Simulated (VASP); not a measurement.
# Al2P3 (P4/mmm) in VASP: notebook

Runs on Al2P3. Level: PBE. Tasks: single point, relaxation of cell and atoms.

All numbers are computed with VASP 6.6.1; they aren't measurements. Logs are shortened: lines on timing, memory, paths and dates and some standing lists are left out, and cuts for length are marked.

### 1 The cell of the first run

Symmetry: P4/mmm, No. 123, tetragonal system. The conventional cell has a = 3.349 Å, b = 3.349 Å, c = 7.428 Å, α = 90.00°, β = 90.00°, γ = 90.00°. Within 3.4 Å of Al (site symmetry 4mm) lie 8 P at 2.57 to 2.83 Å and 5 Al at 3.10 to 3.35 Å. P (site symmetry 4mm) has 2 P at 2.35 to 2.54 Å and 4 Al at 2.57 Å within 3.1 Å. Within 3.3 Å of P (site symmetry 4/mmm) lie 2 P at 2.54 Å and 8 Al at 2.83 Å.

### 2 Single point, PBE

INCAR reads:

```
PREC = Accurate
ENCUT = 520
EDIFF = 1E-6
ISMEAR = 0
SIGMA = 0.1
LREAL = F
LASPH = T
NELM = 80
ALGO = Normal
ISIF = 2
LWAVE = F
LCHARG = F
GGA = PE
NBANDS = 18
```

KPOINTS reads:

```
Automatic mesh
0
Gamma
  6 6 4
```

POSCAR reads:

```
Al2P3
1.0
    3.3488460794      0.0000000000      0.0000000000
    0.0000000000      3.3488460794      0.0000000000
    0.0000000000      0.0000000000      7.4284339775
Al P
2 3
Direct
    0.0000000000      0.0000000000      0.7089613719
    0.0000000000      0.0000000000      0.2910386281
    0.5000000000      0.5000000000      0.8416708431
    0.5000000000      0.5000000000      0.1583291569
    0.5000000000      0.5000000000      0.5000000000
```

Potentials or basis: VASP PAW PBE potentials, release 64 (Al, P).

Launch:

```sh
> cat potpaw_PBE.64/Al/POTCAR potpaw_PBE.64/P/POTCAR > POTCAR
> mpirun -np 1 vasp_std > vasp.out
```

OUTCAR:

```text
PREC = Accurate
   ENCUT = 520
   EDIFF = 1E-6
   ISMEAR = 0
   LREAL = F
   LASPH = T
   NELM = 80
   ISIF = 2
   GGA = PE

 ion  position               nearest neighbor table
   1  0.000  0.000  0.709-   3 2.57   3 2.57   3 2.57   3 2.57   5 2.83   5 2.83   5 2.83   5 2.83
                             2 3.10
   2  0.000  0.000  0.291-   4 2.57   4 2.57   4 2.57   4 2.57   5 2.83   5 2.83   5 2.83   5 2.83
                             1 3.10
   3  0.500  0.500  0.842-   4 2.35   5 2.54   1 2.57   1 2.57   1 2.57   1 2.57
   4  0.500  0.500  0.158-   3 2.35   5 2.54   2 2.57   2 2.57   2 2.57   2 2.57
   5  0.500  0.500  0.500-   3 2.54   4 2.54   1 2.83   2 2.83   1 2.83   2 2.83   1 2.83   2 2.83
                             1 2.83   2 2.83

  LATTYP: Found a simple tetragonal cell.
 ALAT       =     3.3488460794
 C/A-ratio  =     2.2182070485

  Lattice vectors:

 A1 = (   3.3488460794,   0.0000000000,   0.0000000000)
 A2 = (   0.0000000000,   3.3488460794,   0.0000000000)
 A3 = (   0.0000000000,   0.0000000000,   7.4284339775)

Analysis of symmetry for initial positions (statically):
=====================================================================
 Subroutine PRICEL returns:
 Original cell was already a primitive cell.

 Routine SETGRP: Setting up the symmetry group for a
 simple tetragonal supercell.

 Subroutine GETGRP returns: Found 16 space group operations
 (whereof 16 operations were pure point group operations)
 out of a pool of 16 trial point group operations.

The static configuration has the point symmetry D_4h.

Analysis of symmetry for dynamics (positions and initial velocities):
=====================================================================
 Subroutine PRICEL returns:
 Original cell was already a primitive cell.

 Routine SETGRP: Setting up the symmetry group for a
 simple tetragonal supercell.

 Subroutine GETGRP returns: Found 16 space group operations
 (whereof 16 operations were pure point group operations)
 out of a pool of 16 trial point group operations.

The dynamic configuration has the point symmetry D_4h.

 Subroutine INISYM returns: Found 16 space group operations
 (whereof 16 operations are pure point group operations),
 and found     1 'primitive' translations

----------------------------------------------------------------------------------------

                                     Primitive cell

  volume of cell :      83.3082

  direct lattice vectors                    reciprocal lattice vectors
     3.348846079  0.000000000  0.000000000     0.298610320  0.000000000  0.000000000
     0.000000000  3.348846079  0.000000000     0.000000000  0.298610320  0.000000000
     0.000000000  0.000000000  7.428433978     0.000000000  0.000000000  0.134617875

  length of vectors
     3.348846079  3.348846079  7.428433978     0.298610320  0.298610320  0.134617875

  position of ions in fractional coordinates (direct lattice)
     0.000000000  0.000000000  0.708961372
     0.000000000  0.000000000  0.291038628
     0.500000000  0.500000000  0.841670843
     0.500000000  0.500000000  0.158329157
     0.500000000  0.500000000  0.500000000

  ion indices of the primitive-cell ions
   primitive index   ion index
                 1           1
                 2           2
                 3           3
                 4           4
                 5           5

----------------------------------------------------------------------------------------

 KPOINTS: Automatic mesh

Automatic generation of k-mesh.
 Grid dimensions read from file:
 generate k-points for:    6    6    4

 Generating k-lattice:

  Cartesian coordinates                     Fractional coordinates (reciprocal lattice)
     0.049768387  0.000000000  0.000000000     0.166666667  0.000000000  0.000000000
     0.000000000  0.049768387  0.000000000     0.000000000  0.166666667  0.000000000
     0.000000000  0.000000000  0.033654469     0.000000000  0.000000000  0.250000000

  Length of vectors
     0.049768387  0.049768387  0.033654469

  Shift w.r.t. Gamma in fractional coordinates (k-lattice)
     0.000000000  0.000000000  0.000000000

 Subroutine IBZKPT returns following result:
 ===========================================

 Found     30 irreducible k-points:

 Following reciprocal coordinates:
            Coordinates               Weight
  0.000000  0.000000  0.000000      1.000000
  0.166667  0.000000  0.000000      4.000000
  0.333333  0.000000  0.000000      4.000000
  0.500000  0.000000  0.000000      2.000000
  0.166667  0.166667  0.000000      4.000000
  0.333333  0.166667  0.000000      8.000000
[... 16 lines left out ...]
  0.333333  0.000000  0.500000      4.000000
  0.500000  0.000000  0.500000      2.000000
 [... further k-points ...]
   k-points           NKPTS =     30   k-points in BZ     NKDIM =     30   number of bands    NBANDS=     18
   number of dos      NEDOS =    301   number of ions     NIONS =      5
[... 107 lines left out ...]

 k-point     4 :       0.5000    0.0000    0.0000
  band No.  band energies     occupation
      1      -4.9067      2.00000
      2      -2.5996      2.00000
      3      -2.2380      2.00000
      4      -0.7057      2.00000
      5       1.2799      2.00000
      6       2.6499      2.00000
[... 10 lines left out ...]
     17      12.6524      0.00000
     18      12.9795      0.00000

 k-point     5 :       0.1667    0.1667    0.0000
  band No.  band energies     occupation
      1      -5.8953      2.00000
      2      -3.6614      2.00000
      3      -3.0587      2.00000
      4       2.9381      2.00000
      5       3.8502      2.00000
      6       4.1638      2.00000
[... 10 lines left out ...]
     17      13.6974      0.00000
     18      14.1160      0.00000

 k-point     6 :       0.3333    0.1667    0.0000
  band No.  band energies     occupation
      1      -5.1834      2.00000
      2      -2.9123      2.00000
      3      -2.4457      2.00000
      4       0.7882      2.00000
      5       2.7937      2.00000
      6       3.8042      2.00000
[... 10 lines left out ...]
     17      12.7579      0.00000
     18      13.6889      0.00000

 k-point     7 :       0.5000    0.1667    0.0000
  band No.  band energies     occupation
      1      -4.6645      2.00000
      2      -2.3435      2.00000
      3      -2.0152      2.00000
      4      -0.3751      2.00000
      5       1.6005      2.00000
      6       2.9462      2.00000
[... 10 lines left out ...]
     17      13.3179      0.00000
     18      14.0342      0.00000

 k-point     8 :       0.3333    0.3333    0.0000
  band No.  band energies     occupation
      1      -4.5235      2.00000
      2      -2.2075      2.00000
      3      -1.8661      2.00000
      4       1.3429      2.00000
      5       2.0697      2.00000
      6       3.3954      2.00000
[... 10 lines left out ...]
     17      12.7769      0.00000
     18      13.3200      0.00000
[... 229 lines left out ...]
     17      13.7233      0.00000
     18      13.7263      0.00000

 k-point    20 :       0.5000    0.5000    0.2500
  band No.  band energies     occupation
      1      -3.4980      2.00000
      2      -2.2484      2.00000
      3       0.1659      2.00000
      4       1.5662      2.00000
      5       1.5662      2.00000
      6       2.7674      2.00000
[... 10 lines left out ...]
     17      12.6246      0.00000
     18      13.9662      0.00000

 k-point    21 :       0.0000    0.0000    0.5000
  band No.  band energies     occupation
      1      -5.9782      2.00000
      2      -5.6294      2.00000
      3      -1.5399      2.00000
      4       0.3500      2.00000
      5       5.9368      2.00000
      6       5.9368      2.00000
[... 10 lines left out ...]
     17      12.7664      0.00000
     18      13.5178      0.00000

 k-point    22 :       0.1667    0.0000    0.5000
  band No.  band energies     occupation
      1      -5.6887      2.00000
      2      -5.3656      2.00000
      3      -1.2701      2.00000
      4       0.5702      2.00000
      5       3.4419      2.00000
      6       4.0814      2.00000
[... 10 lines left out ...]
     17      13.2310      0.00000
     18      13.6853      0.00000

 k-point    23 :       0.3333    0.0000    0.5000
  band No.  band energies     occupation
      1      -4.9241      2.00000
      2      -4.6937      2.00000
      3      -0.5673      2.00000
      4       0.8063      2.00000
      5       0.9944      2.00000
      6       1.7487      2.00000
[... 10 lines left out ...]
     17      13.2632      0.00000
     18      13.7951      0.00000

 k-point    24 :       0.5000    0.0000    0.5000
  band No.  band energies     occupation
      1      -4.3378      2.00000
      2      -4.2197      2.00000
      3      -0.4253      2.00000
      4      -0.0452      2.00000
      5       0.3954      2.00000
      6       1.6096      2.00000
[... 10 lines left out ...]
     17      12.4693      0.00000
     18      12.5879      0.00000

 [... further k-points ...]
[... 5 lines left out ...]
  --------------------------------------------------------------------------------------
  -------------------------------------------------------------------------------------
  Total       -0.0224687     -0.0224687     -0.1053710      0.0000000      0.0000000     -0.0000000
  in kB       -0.4321166     -0.4321166     -2.0264873      0.0000000      0.0000000     -0.0000000
  external PRESSURE =      -0.9635735 kB  Pullay stress =       0.0000000 kB

 VOLUME and BASIS-vectors are now :
 -----------------------------------------------------------------------------
  energy-cutoff  :      520.00
  volume of cell :       83.31
      direct lattice vectors                 reciprocal lattice vectors
     3.348846079  0.000000000  0.000000000     0.298610320  0.000000000  0.000000000
     0.000000000  3.348846079  0.000000000     0.000000000  0.298610320  0.000000000
     0.000000000  0.000000000  7.428433978     0.000000000  0.000000000  0.134617875

 POSITION                                       TOTAL-FORCE (eV/Angst)
 -----------------------------------------------------------------------------------
      0.00000      0.00000      5.26647         0.000000      0.000000     -0.002032
      0.00000      0.00000      2.16196        -0.000000      0.000000      0.002032
      1.67442      1.67442      6.25230         0.000000     -0.000000     -0.027485
      1.67442      1.67442      1.17614         0.000000      0.000000      0.027485
      1.67442      1.67442      3.71422         0.000000     -0.000000      0.000000
 -----------------------------------------------------------------------------------
    total drift:                               -0.000000      0.000000     -0.000000

  FREE ENERGIE OF THE ION-ELECTRON SYSTEM (eV)
  ---------------------------------------------------
  free  energy   TOTEN  =       -23.1900290644 eV

  energy  without entropy=      -23.1759831584  energy(sigma->0) =      -23.18300611
```

Wall time 20 s (1 thread of Intel Xeon 6975P-C (Granite Rapids), shared host); peak memory 0.2 GiB.

Results:

```
Free energy   : -23.1900 eV
Pressure      : -0.1 GPa
Largest force : 0.027 eV/Å
```

Forces on the atoms (eV/Å):
```
Al   0.000  0.000 -0.002
Al   0.000  0.000  0.002
P    0.000  0.000 -0.027
P    0.000  0.000  0.027
P    0.000  0.000  0.000
```

### 3 Relaxation of cell and atoms, PBE

This run uses another cell than the first one, of 17.88 Å³/atom, 1.073 times its volume.

INCAR reads:

```
SYSTEM = Al2P3
PREC = Accurate
ENCUT = 600
EDIFF = 1E-6
ISMEAR = 0
SIGMA = 0.1
LREAL = .FALSE.
LASPH = .TRUE.
NELM = 60
ALGO = Normal
ISIF = 3
LWAVE = .FALSE.
LCHARG = .FALSE.
GGA = PE
IBRION = 2
NSW = 90
EDIFFG = -0.04
```

KPOINTS reads:

```
regular mesh
0
G
  4 4 4
  0 0 0
```

POSCAR reads:

```
Al2P3
1.0
    3.7550322200      0.0000000000      0.0000000000
    0.0000000000      3.7550322200      0.0000000000
    0.0000000000      0.0000000000      6.3410589400
Al P
2 3
Direct
    0.0000000000      0.0000000000      0.7729038100
    0.0000000000      0.0000000000      0.2270961900
    0.5000000000      0.5000000000      0.7550523300
    0.5000000000      0.5000000000      0.2449476700
    0.5000000000      0.5000000000      0.5000000000
```

Potentials or basis: VASP PAW PBE potentials, release 64 (Al, P).

Launch:

```sh
> cat potpaw_PBE.64/Al/POTCAR potpaw_PBE.64/P/POTCAR > POTCAR
> mpirun -np 1 vasp_std > vasp.out
```

Run time: 5.8 min. Hardware: 1 thread of Intel Xeon 6975P-C (Granite Rapids), shared host; peak memory 0.21 GiB.

The run converged. Its results:

```yaml
Free_energy: -23.1250 eV
Relaxed_volume: 16.56 Å³/atom
Relaxed_cell: a = 3.340 Å, b = 3.340 Å, c = 7.423 Å, α = 90.00°, β = 90.00°, γ = 90.00°
Space_group_after_relaxing_to_0.05_Å: P4/mmm (No. 123)
Energy_gained_by_relaxing: 1745.5 meV/atom
Ionic_steps: 34
Pressure_after_relaxing: 0.0 GPa
Largest_force_after_relaxing: 0.026 eV/Å
```

Forces on the atoms (eV/Å):
```
Al   0.000  0.000  0.018
Al   0.000  0.000 -0.018
P    0.000  0.000  0.026
P    0.000  0.000 -0.026
P    0.000  0.000  0.000
```

Stress tensor (GPa, compression positive):
```
 0.07  0.00  0.00
 0.00  0.07  0.00
 0.00  0.00 -0.03
```

The path:
```tsv
step	energy change (eV)	largest force (eV/Å)	pressure (GPa)	volume (Å³)
1	0.0000	22.7662	43.57	89.41
2	1.3996	31.3994	9.97	152.56
3	-6.5714	1.6525	-10.92	114.20
4	-6.6983	1.5097	-11.00	112.75
5	-7.6509	0.7093	-8.44	101.07
6	-7.7065	0.7529	-3.65	95.24
7	-7.7630	0.2569	-6.40	97.97
8	-7.7654	0.2432	-6.06	97.55
9	-8.1519	0.5291	-2.36	89.49
10	-8.2438	0.7146	1.94	84.60
11	-8.3163	0.6739	1.02	85.12
12	-8.3214	0.6582	0.87	85.25
13	-8.3812	0.5790	-0.99	86.56
14	-8.4207	0.4281	-3.64	88.80
15	-8.4516	0.3986	-3.37	88.27
16	-8.5228	0.2750	-2.40	86.67
17	-8.5283	0.1907	0.33	83.54
18	-8.5524	0.1716	-1.31	85.22
19	-8.6011	0.1467	-0.27	83.93
20	-8.6443	0.2212	2.20	81.67
21	-8.5541	0.4749	8.25	77.13
22	-8.6473	0.2242	3.12	80.88
23	-8.6934	0.2422	1.62	82.07
24	-8.6064	0.0339	-2.32	85.48
25	-8.7111	0.1825	-0.10	83.33
26	-8.7147	0.2003	0.44	82.91
27	-8.7147	0.1987	0.39	82.95
28	-8.7211	0.1139	-0.21	83.43
29	-8.7212	0.1019	-0.28	83.49
30	-8.7234	0.0791	-0.17	83.31
31	-8.7269	0.0482	0.21	82.78
32	-8.7270	0.0414	0.31	82.64
33	-8.7269	0.0187	-0.24	83.03
34	-8.7277	0.0258	0.04	82.82
```

Final structure:
```
Al P
1.0
     3.34041    0.00000    0.00000
     0.00000    3.34041    0.00000
     0.00000    0.00000    7.42264
Al P
2 3
Cartesian
  0.0000 0.0000 5.1767
  0.0000 0.0000 2.2459
  1.6702 1.6702 6.2439
  1.6702 1.6702 1.1787
  1.6702 1.6702 3.7113
```

Levels at points of the mesh, in eV from the Fermi level:
| k point | band 8 | band 9 | band 10 | band 11 | band 12 | band 13 |
| --- | --- | --- | --- | --- | --- | --- |
| (0.00, 0.00, 0.00) | -0.67 | -0.45 | -0.45 | 0.22 | 0.22 | 1.86 |
| (0.50, 0.00, 0.00) | -2.59 | -1.07 | 0.81 | 1.28 | 1.74 | 3.00 |
| (0.50, 0.50, 0.00) | -4.20 | -3.41 | -3.41 | -1.94 | -1.69 | -1.43 |
| (0.00, 0.00, 0.50) | -1.48 | -0.54 | 0.01 | 1.37 | 1.37 | 1.77 |
| (0.50, 0.00, 0.50) | -0.68 | -0.63 | -0.34 | 1.70 | 2.42 | 2.92 |
| (0.50, 0.50, 0.50) | -5.30 | -4.07 | -2.35 | -2.14 | -2.14 | 0.86 |

Caveat: the k points lie up to 0.47 Å⁻¹ apart in the final cell; the bands computed are all filled at some k points, so no gap is given.

### 4 Single point, PBE

INCAR reads:

```
SYSTEM = Al2P3
ALGO     = Normal         ! electronic algorithm
EDIFF    = 1E-6           ! SCF threshold, eV
ENCUT    = 520            ! plane-wave cutoff, eV
GGA      = PE             ! functional
ISIF     = 2              ! what is computed and relaxed
ISMEAR   = 0              ! smearing method
LASPH    = .True.         ! aspherical terms in the spheres
LCHARG   = .True.         ! write CHGCAR
LELF     = .True.         ! ELF
LREAL    = .False.        ! projectors in reciprocal space
LVHAR    = .True.       
LWAVE    = .False.        ! write WAVECAR
NBANDS   = 18             ! bands
NELM     = 60             ! most SCF steps
PREC     = Accurate       ! precision mode
SIGMA    = 0.1            ! smearing width, eV
```

KPOINTS reads:

```
k-points
0
Gamma
  12 12 6
  0 0 0
```

POSCAR reads:

```
Al2P3
1.0
    3.3560786269      0.0000000000      0.0000000000
    0.0000000000      3.3560786269      0.0000000000
    0.0000000000      0.0000000000      7.3896642636
Al P
2 3
Direct
    0.0000000000      0.0000000000      0.7110864609
    0.0000000000      0.0000000000      0.2889135391
    0.5000000000      0.5000000000      0.8395407610
    0.5000000000      0.5000000000      0.1604592390
    0.5000000000      0.5000000000      0.5000000000
```

Launch:

```sh
> cat potpaw_PBE.64/Al/POTCAR potpaw_PBE.64/P/POTCAR > POTCAR
> mpirun -np 1 vasp_std > vasp.out
```

Run time: 2.3 min. Hardware: 1 thread of Intel Xeon 6975P-C (Granite Rapids), shared host; peak memory 0.27 GiB.

It converged, with:

- Free energy: -23.2409 eV
- Pressure: -0.1 GPa

Stress tensor (GPa, compression positive):
```
-0.07  0.00  0.00
 0.00 -0.07  0.00
 0.00  0.00 -0.20
```

Levels at points of the mesh, in eV from the Fermi level:
| k point | band 6 | band 7 | band 8 | band 9 | band 10 | band 11 | band 12 | band 13 | band 14 | band 15 |
| --- | --- | --- | --- | --- | --- | --- | --- | --- | --- | --- |
| (0.00, 0.00, 0.00) | -2.45 | -2.45 | -0.73 | -0.68 | -0.68 | 0.21 | 0.21 | 1.68 | 2.19 | 2.72 |
| (0.50, 0.00, 0.00) | -5.22 | -2.96 | -2.59 | -1.22 | 0.57 | 1.23 | 1.69 | 2.91 | 3.33 | 3.49 |
| (0.50, 0.50, 0.00) | -4.70 | -4.70 | -4.09 | -3.37 | -3.37 | -1.93 | -1.86 | -1.47 | -0.35 | 3.93 |
| (0.00, 0.00, 0.50) | -2.07 | -1.70 | -1.70 | -0.56 | -0.08 | 1.28 | 1.28 | 1.79 | 1.80 | 2.50 |
| (0.50, 0.00, 0.50) | -6.31 | -3.92 | -0.78 | -0.67 | -0.55 | 1.72 | 2.29 | 2.90 | 3.21 | 3.70 |
| (0.50, 0.50, 0.50) | -5.64 | -5.64 | -5.34 | -3.90 | -2.61 | -2.16 | -2.16 | 0.94 | 1.46 | 1.46 |

### 5 Overview

```csv
task,cell,k mesh,cutoff (eV),gap on the mesh (eV),pressure (GPa),largest force (eV/Å)
single point,"a = 3.349, b = 3.349, c = 7.428 Å, 5 atoms",6 × 6 × 4,520,none,-0.1,0.03
relaxation of cell and atoms,"relaxed from a = 3.755, b = 3.755, c = 6.341 Å, 5 atoms",4 × 4 × 4,600,-,0.0,0.03
single point,"a = 3.356, b = 3.356, c = 7.390 Å, 5 atoms",12 × 12 × 6,520,none,-0.1,-
```

Alike in all rows: level PBE; potentials or basis VASP PAW PBE potentials, release 64 (Al, P); no spin polarisation; smearing gaussian 0.1 eV.

Caveats: some runs use coarse meshes; the bands computed are all filled at some k points, so no gap is given (some runs).

Absolute energies hang on the potentials; compare differences alone.

Checking the settings:

There is a warning in the output of one of the VASP runs behind these results (Al2P3, PBE, 4×4×4 mesh):

```
Your highest band is occupied at some k-points! Unless you are
performing a calculation for an insulator or semiconductor, without
unoccupied bands, you have included TOO FEW BANDS!! Please increase
the parameter NBANDS in file INCAR to ensure that the highest band
is unoccupied at all k-points. It is always recommended to include
a few unoccupied bands to accelerate the convergence of
molecular-dynamics runs (even for insulators or semiconductors),
since the presence of unoccupied bands improves wavefunction
prediction and helps to suppress 'band-crossings'.
```

With 14 bands the highest one wasn't always empty. A run without an empty band can't tell whether further states should be occupied, and if they should, its results are off.

So the calculation was run again with this line in the INCAR, and nothing else changed:

```
NBANDS = 20
```

The warning no longer appears.

|  | first run | second run |
| --- | --- | --- |
| energy per atom, σ → 0 (eV) | -4.6245 | -4.6245 |
| relaxed volume per atom (Å³) | 16.56 | 16.56 |
| relaxed length of the first cell vector (Å) | 3.340 | 3.340 |
| relaxed length of the third cell vector (Å) | 7.423 | 7.423 |

Here the values hardly move, which could only be known by checking.

Both runs used VASP 6.6.1, the later one in a build with local bug fixes. The second took 6.3 min on one core of an Intel Xeon 6975P-C, on a shared host.
